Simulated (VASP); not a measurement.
# Sr(100): what the settings do to the level below the vacuum, part 3 of 5

How far does the level below the vacuum of Sr(100) depend on the numerical settings, and how far on the functional?

VASP 6.6.1, plane waves and PAW; the level of theory is named at each step.

So far, highest filled level below the vacuum (eV): step 2 (the base run) 2.51; step 3 (another mesh, mesh points along a 3, k-mesh 3×3×1) 2.53.

## 7. Another vacuum, vacuum width 5

Level of this step: PBEsol; plane waves and PAW (Sr_sv) (VASP).

Too little vacuum lets the faces of neighbouring images overlap, and too much only costs plane waves.

INCAR

```
SYSTEM = Sr
PREC = Normal
ENCUT = 350
EDIFF = 1E-06
NELM = 120
ISMEAR = 1
SIGMA = 0.1
LREAL = .FALSE.
ALGO = Normal
GGA = PS
NBANDS = 43
LORBIT = 11
LWAVE = .FALSE.
LCHARG = .FALSE.
KPAR = 4
IDIPOL = 3
LDIPOL = .TRUE.
DIPOL = 0.5 0.5 0.5
LVHAR = .TRUE.
LVACPOTAV = .TRUE.
```

POSCAR

```
Sr
1.0
    4.2992092296      0.0000000000      0.0000000000
    0.0000000000      4.2992092296      0.0000000000
    0.0000000000      0.0000000000     23.2400000000
Sr
7
Direct
    0.0000000000      0.0000000000      0.1075731497
    0.5000000000      0.5000000000      0.2383820998
    0.0000000000      0.0000000000      0.3691910499
    0.5000000000      0.5000000000      0.5000000000
    0.0000000000      0.0000000000      0.6308089501
    0.5000000000      0.5000000000      0.7616179002
    0.0000000000      0.0000000000      0.8924268503
```

KPOINTS

```
Automatic mesh
0
Gamma
6 6 1
0 0 0
```

Potentials, in the order of the species: Sr_sv (PBE family, release 64).

The run is started by

```
$ mpirun -np 4 vasp_std
```

The program printed:

```text
[... set-up lines as in an earlier step ...]
 entering main loop
       N       E                     dE             d eps       ncg     rms          rms(c)
DAV:   1     0.393505193681E+03    0.39351E+03   -0.27389E+04  1012   0.101E+03
DAV:   2     0.301003693606E+02   -0.36340E+03   -0.35773E+03   973   0.279E+02
DAV:   3    -0.840910756630E+01   -0.38509E+02   -0.38061E+02  1245   0.562E+01
DAV:   4    -0.123696770119E+02   -0.39606E+01   -0.39361E+01  1357   0.187E+01
DAV:   5    -0.125848882073E+02   -0.21521E+00   -0.21430E+00  1304   0.351E+00    0.318E+01
DAV:   6    -0.145315492744E+02   -0.19467E+01   -0.24184E+01  1333   0.937E+00    0.238E+01
DAV:   7    -0.197312031920E+02   -0.51997E+01   -0.10412E+02  1129   0.996E+00    0.342E+01
DAV:   8    -0.128645053574E+02    0.68667E+01   -0.39566E+01  1175   0.685E+00    0.117E+01
DAV:   9    -0.122442144402E+02    0.62029E+00   -0.43257E+00  1173   0.295E+00    0.560E+00
DAV:  10    -0.121153084584E+02    0.12891E+00   -0.84540E-01  1192   0.185E+00    0.231E+00
DAV:  11    -0.121085882958E+02    0.67202E-02   -0.72960E-02  1176   0.558E-01    0.152E+00
DAV:  12    -0.121042452346E+02    0.43431E-02   -0.16000E-02  1248   0.187E-01    0.149E+00
DAV:  13    -0.121055247895E+02   -0.12796E-02   -0.12772E-02  1093   0.359E-01    0.132E+00
DAV:  14    -0.121045666612E+02    0.95813E-03   -0.79780E-03  1144   0.373E-01    0.174E+00
DAV:  15    -0.121034002763E+02    0.11664E-02   -0.16160E-03  1200   0.111E-01    0.157E+00
DAV:  16    -0.121036184601E+02   -0.21818E-03   -0.83753E-05  1296   0.296E-02    0.162E+00
DAV:  17    -0.121000449728E+02    0.35735E-02   -0.60049E-03  1200   0.157E-01    0.803E-01
DAV:  18    -0.120990918580E+02    0.95311E-03   -0.86723E-03  1184   0.182E-01    0.206E-01
DAV:  19    -0.120990780150E+02    0.13843E-04   -0.11650E-03  1095   0.725E-02    0.112E-01
DAV:  20    -0.120990608549E+02    0.17160E-04   -0.65601E-05  1269   0.324E-02    0.788E-02
DAV:  21    -0.120990595837E+02    0.12713E-05   -0.10558E-04  1309   0.474E-02    0.110E-01
DAV:  22    -0.120990501348E+02    0.94488E-05   -0.22098E-05  1117   0.197E-02    0.102E-01
DAV:  23    -0.120990394806E+02    0.10654E-04   -0.20844E-05   992   0.123E-02    0.689E-02
DAV:  24    -0.120990349703E+02    0.45103E-05   -0.53634E-06   824   0.708E-03    0.453E-02
DAV:  25    -0.120990317443E+02    0.32260E-05   -0.12886E-05  1024   0.120E-02    0.469E-03
DAV:  26    -0.120990319978E+02   -0.25354E-06   -0.28473E-06   821   0.442E-03
 -----------------------------------------------------------------------------
|                                                                             |
|           W    W    AA    RRRRR   N    N  II  N    N   GGGG   !!!           |
|           W    W   A  A   R    R  NN   N  II  NN   N  G    G  !!!           |
|           W    W  A    A  R    R  N N  N  II  N N  N  G       !!!           |
|           W WW W  AAAAAA  RRRRR   N  N N  II  N  N N  G  GGG   !            |
|           WW  WW  A    A  R   R   N   NN  II  N   NN  G    G                |
|           W    W  A    A  R    R  N    N  II  N    N   GGGG   !!!           |
|                                                                             |
|     The minimum charge density times volume of the cell along the axis      |
|     of the dipole correction is larger 1E-1, which could mean that your     |
|     workfunction is not accurate as there is no field free region in        |
|     your cell. Please consider either increasing the size of your cell      |
|     along the dipole correction (vacuum dimension) or perhaps               |
|     increasing the precision of your calculation.                           |
|                                                                             |
 -----------------------------------------------------------------------------

 [... a notice as in an earlier step ...]

   1 F= -.12099032E+02 E0= -.12096120E+02  d E =-.873589E-02
 -----------------------------------------------------------------------------
|                                                                             |
|           W    W    AA    RRRRR   N    N  II  N    N   GGGG   !!!           |
|           W    W   A  A   R    R  NN   N  II  NN   N  G    G  !!!           |
|           W    W  A    A  R    R  N N  N  II  N N  N  G       !!!           |
|           W WW W  AAAAAA  RRRRR   N  N N  II  N  N N  G  GGG   !            |
|           WW  WW  A    A  R   R   N   NN  II  N   NN  G    G                |
|           W    W  A    A  R    R  N    N  II  N    N   GGGG   !!!           |
|                                                                             |
|     The minimum charge density times volume of the cell along the axis      |
|     of the dipole correction is larger 1E-1, which could mean that your     |
|     workfunction is not accurate as there is no field free region in        |
|     your cell. Please consider either increasing the size of your cell      |
|     along the dipole correction (vacuum dimension) or perhaps               |
|     increasing the precision of your calculation.                           |
|                                                                             |
 -----------------------------------------------------------------------------

 [... a notice as in an earlier step ...]
```

Wall time 17 s (4 MPI ranks of Intel Xeon 6975P-C (Granite Rapids), shared host); peak memory 0.97 GiB; 67 s of CPU time.

OUTCAR, selected parts (step 7):

```text
   ENCUT  =  350.0 eV  25.72 Ry    5.07 a.u.   6.56  6.56 35.45*2*pi/ulx,y,z

   NELECT =      70.0000    total number of electrons

 dipolmoment           0.000000      0.000000      0.000000 electrons x Angstroem

 E-fermi :   1.1219

 k-point     1 :       0.0000    0.0000    0.0000
  band No.  band energies     occupation
    ...
     31      -1.8715      2.00000
     32      -1.1786      2.00000
     33      -0.8278      2.00000
     34       0.0581      2.00000
     35       0.2614      2.00000
     36       1.2284     -0.06117
     37       1.5134     -0.00000
     38       1.6425     -0.00000
     39       1.8383     -0.00000
     40       2.1761     -0.00000
    ...

  Total       -2.6674165     -2.6674165     -2.5739255      0.0000000      0.0000000      0.0000000
  in kB       -9.9491991     -9.9491991     -9.6004869      0.0000000      0.0000000      0.0000000
  external PRESSURE =      -9.8329617 kB  Pullay stress =       0.0000000 kB

 POSITION                                       TOTAL-FORCE (eV/Angst)
 -----------------------------------------------------------------------------------
      0.00000      0.00000      2.50000        -0.000000     -0.000000     -0.089824
      2.14960      2.14960      5.54000        -0.000000      0.000000     -0.015090
      0.00000      0.00000      8.58000        -0.000000      0.000000      0.026038
      2.14960      2.14960     11.62000         0.000000      0.000000     -0.000000
      0.00000      0.00000     14.66000         0.000000      0.000000     -0.026038
      2.14960      2.14960     17.70000         0.000000      0.000000      0.015090
      0.00000      0.00000     20.74000         0.000000      0.000000      0.089824
 -----------------------------------------------------------------------------------
    total drift:                                0.000000      0.000000      0.000000

  FREE ENERGIE OF THE ION-ELECTRON SYSTEM (eV)
  ---------------------------------------------------
  free  energy   TOTEN  =       -12.0990319978 eV

  energy  without entropy=      -12.0902961069  energy(sigma->0) =      -12.09612003

[... 3 parts as in an earlier step ...]

[... 13 further parts left out ...]
```

This step gave:

```yaml
electronic_cycles: 26
free_energy_toten: -12.10 eV
energy_at_zero_smearing: -12.10 eV
fermi_energy: 1.122 eV
```

Force by atom:

```tsv
atom	x (eV/Å)	y (eV/Å)	z (eV/Å)	size
Sr1	0.0000	0.0000	-0.0898	0.0898
Sr2	0.0000	0.0000	-0.0151	0.0151
Sr3	0.0000	0.0000	0.0260	0.0260
Sr4	0.0000	0.0000	0.0000	0.0000
Sr5	0.0000	0.0000	-0.0260	0.0260
Sr6	0.0000	0.0000	0.0151	0.0151
Sr7	0.0000	0.0000	0.0898	0.0898
```

The program found no flat vacuum in this gap and printed no vacuum level, so no level below the vacuum can be given.

## 8. Another vacuum, vacuum width 8

INCAR is that of step 7.

POSCAR

```
Sr
1.0
    4.2992092296      0.0000000000      0.0000000000
    0.0000000000      4.2992092296      0.0000000000
    0.0000000000      0.0000000000     26.2400000000
Sr
7
Direct
    0.0000000000      0.0000000000      0.1524390244
    0.5000000000      0.5000000000      0.2682926829
    0.0000000000      0.0000000000      0.3841463415
    0.5000000000      0.5000000000      0.5000000000
    0.0000000000      0.0000000000      0.6158536585
    0.5000000000      0.5000000000      0.7317073171
    0.0000000000      0.0000000000      0.8475609756
```

KPOINTS is that of step 7.

The run is started by

```
$ mpirun -np 4 vasp_std
```

The program printed:

```text
[... set-up lines as in an earlier step ...]
 entering main loop
       N       E                     dE             d eps       ncg     rms          rms(c)
DAV:   1     0.373061536844E+03    0.37306E+03   -0.27545E+04  1084   0.992E+02
DAV:   2     0.307319335214E+02   -0.34233E+03   -0.33745E+03   965   0.270E+02
DAV:   3    -0.769936265624E+01   -0.38431E+02   -0.37943E+02  1248   0.545E+01
DAV:   4    -0.124334935848E+02   -0.47341E+01   -0.47111E+01  1453   0.199E+01
[...]
DAV:  24    -0.118631423849E+02   -0.10239E-04   -0.51800E-05   871   0.129E-02    0.122E-02
DAV:  25    -0.118631436650E+02   -0.12801E-05   -0.58773E-06   840   0.453E-03    0.632E-03
DAV:  26    -0.118631436433E+02    0.21676E-07   -0.15941E-06   680   0.257E-03
 [... a notice as in an earlier step ...]

 [... a notice as in an earlier step ...]

   1 F= -.11863144E+02 E0= -.11858726E+02  d E =-.132523E-01
 [... a notice as in an earlier step ...]

 [... a notice as in an earlier step ...]
```

Elapsed: 19 s, on 4 MPI ranks; peak memory 1 GiB.

Parts of OUTCAR (step 8):

```text
  Total       -2.5299964     -2.5299964     -2.3570239      0.0000000     -0.0000000     -0.0000000
  in kB       -8.3577523     -8.3577523     -7.7863437      0.0000000     -0.0000000     -0.0000000
  external PRESSURE =      -8.1672827 kB  Pullay stress =       0.0000000 kB

 POSITION                                       TOTAL-FORCE (eV/Angst)
 -----------------------------------------------------------------------------------
      0.00000      0.00000      4.00000        -0.000000     -0.000000      0.144495
      2.14960      2.14960      7.04000        -0.000000      0.000000     -0.050847
      0.00000      0.00000     10.08000        -0.000000      0.000000      0.020184
      2.14960      2.14960     13.12000        -0.000000     -0.000000     -0.000000
      0.00000      0.00000     16.16000         0.000000      0.000000     -0.020184
      2.14960      2.14960     19.20000         0.000000      0.000000      0.050847
      0.00000      0.00000     22.24000        -0.000000      0.000000     -0.144495
 -----------------------------------------------------------------------------------
    total drift:                                0.000000      0.000000      0.000000

  FREE ENERGIE OF THE ION-ELECTRON SYSTEM (eV)
  ---------------------------------------------------
  free  energy   TOTEN  =       -11.8631436433 eV

  energy  without entropy=      -11.8498913751  energy(sigma->0) =      -11.85872622

[... 1 part as in an earlier step ...]

[... 2 further parts left out ...]
[key lines of the parts left out:]
E-fermi :   0.7941
```

The program found no flat vacuum in this gap and printed no vacuum level, so no level below the vacuum can be given.

## 9. Another vacuum, vacuum width 24

INCAR is that of step 8.

POSCAR

```
Sr
1.0
    4.2992092296      0.0000000000      0.0000000000
    0.0000000000      4.2992092296      0.0000000000
    0.0000000000      0.0000000000     42.2400000000
Sr
7
Direct
    0.0000000000      0.0000000000      0.2840909091
    0.5000000000      0.5000000000      0.3560606061
    0.0000000000      0.0000000000      0.4280303030
    0.5000000000      0.5000000000      0.5000000000
    0.0000000000      0.0000000000      0.5719696970
    0.5000000000      0.5000000000      0.6439393939
    0.0000000000      0.0000000000      0.7159090909
```

KPOINTS is that of step 8.

The run is started by

```
$ mpirun -np 4 vasp_std
```

The program printed:

```text
[... set-up lines as in an earlier step ...]
 entering main loop
       N       E                     dE             d eps       ncg     rms          rms(c)
DAV:   1     0.312823348467E+03    0.31282E+03   -0.28122E+04  1300   0.926E+02
DAV:   2     0.270483159380E+02   -0.28578E+03   -0.28140E+03   984   0.245E+02
DAV:   3    -0.774364901247E+01   -0.34792E+02   -0.34519E+02  1232   0.479E+01
DAV:   4    -0.124020169007E+02   -0.46584E+01   -0.46401E+01  1461   0.189E+01
[...]
DAV:  29    -0.118612915502E+02   -0.48277E-05   -0.26237E-07   584   0.154E-03    0.134E-03
DAV:  30    -0.118612927183E+02   -0.11680E-05   -0.57964E-08   598   0.714E-04    0.818E-04
DAV:  31    -0.118612933565E+02   -0.63827E-06   -0.14091E-08   550   0.441E-04
 [... a notice as in an earlier step ...]

   1 F= -.11861293E+02 E0= -.11856985E+02  d E =-.129262E-01
```

Wall time 39 s (4 MPI ranks); peak memory 1.4 GiB.

From OUTCAR (step 9):

```text
  Total       -2.5152187     -2.5152187     -2.3705946      0.0000000     -0.0000000      0.0000000
  in kB       -5.1616109     -5.1616109     -4.8648203      0.0000000     -0.0000000      0.0000000
  external PRESSURE =      -5.0626807 kB  Pullay stress =       0.0000000 kB

 POSITION                                       TOTAL-FORCE (eV/Angst)
 -----------------------------------------------------------------------------------
      0.00000      0.00000     12.00000        -0.000000     -0.000000      0.155094
      2.14960      2.14960     15.04000        -0.000000     -0.000000     -0.050512
      0.00000      0.00000     18.08000        -0.000000      0.000000      0.019853
      2.14960      2.14960     21.12000        -0.000000     -0.000000      0.000000
      0.00000      0.00000     24.16000        -0.000000      0.000000     -0.019853
      2.14960      2.14960     27.20000         0.000000      0.000000      0.050512
      0.00000      0.00000     30.24000         0.000000     -0.000000     -0.155094
 -----------------------------------------------------------------------------------
    total drift:                                0.000000      0.000000     -0.000000

  FREE ENERGIE OF THE ION-ELECTRON SYSTEM (eV)
  ---------------------------------------------------
  free  energy   TOTEN  =       -11.8612933565 eV

  energy  without entropy=      -11.8483671457  energy(sigma->0) =      -11.85698462

[... 1 part as in an earlier step ...]

[... 2 further parts left out ...]
[key lines of the parts left out:]
E-fermi :  -0.4496
```

Against the base run its depth below the vacuum changes by +0.00 eV and the energy by -0.0 meV an atom.

## 10. Side by side

Times are for 4 MPI ranks of Intel Xeon 6975P-C (Granite Rapids), shared host. The runs compared:

```tsv
no.	vacuum width	electronic cycles	free energy (TOTEN) (eV)	time	memory (GiB)
1	5	26	-12.10	17 s	0.97
2	8	26	-11.86	19 s	1.0
3	24	31	-11.86	39 s	1.4
```

## 11. A lower cutoff, ENCUT 210

A lower cutoff is cheaper, and the test is whether a potential difference survives it better than the total energy.

Edit INCAR of step 9 so:

```diff
@@ -2,3 +2,3 @@
 PREC = Normal
-ENCUT = 350
+ENCUT = 210
 EDIFF = 1E-06
```

POSCAR

```
Sr
1.0
    4.2992092296      0.0000000000      0.0000000000
    0.0000000000      4.2992092296      0.0000000000
    0.0000000000      0.0000000000     36.2400000000
Sr
7
Direct
    0.0000000000      0.0000000000      0.2483443709
    0.5000000000      0.5000000000      0.3322295806
    0.0000000000      0.0000000000      0.4161147903
    0.5000000000      0.5000000000      0.5000000000
    0.0000000000      0.0000000000      0.5838852097
    0.5000000000      0.5000000000      0.6677704194
    0.0000000000      0.0000000000      0.7516556291
```

KPOINTS is that of step 9.

The run is started by

```
$ mpirun -np 4 vasp_std
```

The program printed:

```text
[... set-up lines as in an earlier step ...]
 entering main loop
       N       E                     dE             d eps       ncg     rms          rms(c)
DAV:   1     0.250857430815E+03    0.25086E+03   -0.24051E+04  1348   0.663E+02
DAV:   2     0.212234360374E+02   -0.22963E+03   -0.22648E+03   981   0.209E+02
DAV:   3    -0.954402391113E+01   -0.30767E+02   -0.30486E+02  1357   0.407E+01
DAV:   4    -0.125549991389E+02   -0.30110E+01   -0.29919E+01  1373   0.155E+01
[...]
DAV:  28    -0.119347634862E+02   -0.11919E-05   -0.42337E-07   599   0.214E-03    0.264E-03
DAV:  29    -0.119347663677E+02   -0.28815E-05   -0.30386E-07   610   0.160E-03    0.155E-03
DAV:  30    -0.119347671318E+02   -0.76404E-06   -0.78684E-08   588   0.740E-04
 [... a notice as in an earlier step ...]

   1 F= -.11934767E+02 E0= -.11930430E+02  d E =-.130121E-01
```

Run time: 12 s. Hardware: 4 MPI ranks; peak memory 0.85 GiB; 47 s of CPU time.

Parts of OUTCAR (step 11):

```text
  Total       -3.1940124     -3.1940124     -3.0263517      0.0000000      0.0000000     -0.0000000
  in kB       -7.6397971     -7.6397971     -7.2387675      0.0000000      0.0000000     -0.0000000
  external PRESSURE =      -7.5061205 kB  Pullay stress =       0.0000000 kB

 POSITION                                       TOTAL-FORCE (eV/Angst)
 -----------------------------------------------------------------------------------
      0.00000      0.00000      9.00000         0.000000     -0.000000      0.153960
      2.14960      2.14960     12.04000         0.000000     -0.000000     -0.051120
      0.00000      0.00000     15.08000         0.000000      0.000000      0.019758
      2.14960      2.14960     18.12000         0.000000     -0.000000      0.000000
      0.00000      0.00000     21.16000        -0.000000      0.000000     -0.019758
      2.14960      2.14960     24.20000        -0.000000     -0.000000      0.051120
      0.00000      0.00000     27.24000         0.000000     -0.000000     -0.153960
 -----------------------------------------------------------------------------------
    total drift:                                0.000000      0.000000      0.000000

  FREE ENERGIE OF THE ION-ELECTRON SYSTEM (eV)
  ---------------------------------------------------
  free  energy   TOTEN  =       -11.9347671318 eV

  energy  without entropy=      -11.9217550372  energy(sigma->0) =      -11.93042977

[... 1 part as in an earlier step ...]

[... 2 further parts left out ...]
[key lines of the parts left out:]
E-fermi :  -0.1087
```

Numbers from this step:

```yaml
electronic_cycles: 30
free_energy_toten: -11.93 eV
energy_at_zero_smearing: -11.93 eV
fermi_energy: -0.1087 eV
vacuum_levels: 2.389, 2.389 eV
work_functions_of_the_upper_and_lower_face: 2.498, 2.498 eV
highest_filled_level_below_the_vacuum: 2.498 eV
```

Against the base run its depth below the vacuum changes by -0.01 eV and the energy by -10.5 meV an atom.

(Part 3 of 5 ends here.)

[Lines on the potential files, build, host, timing and source positions are cut from VASP's logs without a mark.]

[Logs are printed without paths, hosts, clocks, repeated set-up lines and the standing remarks that a program may print on its own settings, such as how far it seeks lower states.]

[Hosts, paths, dates, database ids (printed as entryN), source tags and the programs' standing remarks are cut or masked in the printed files.]

[Runs that stopped without an error message from VASP are left out.]

[In band tables of VASP the shares of atoms and orbitals are scaled to a sum of 1 inside the atoms' spheres.]
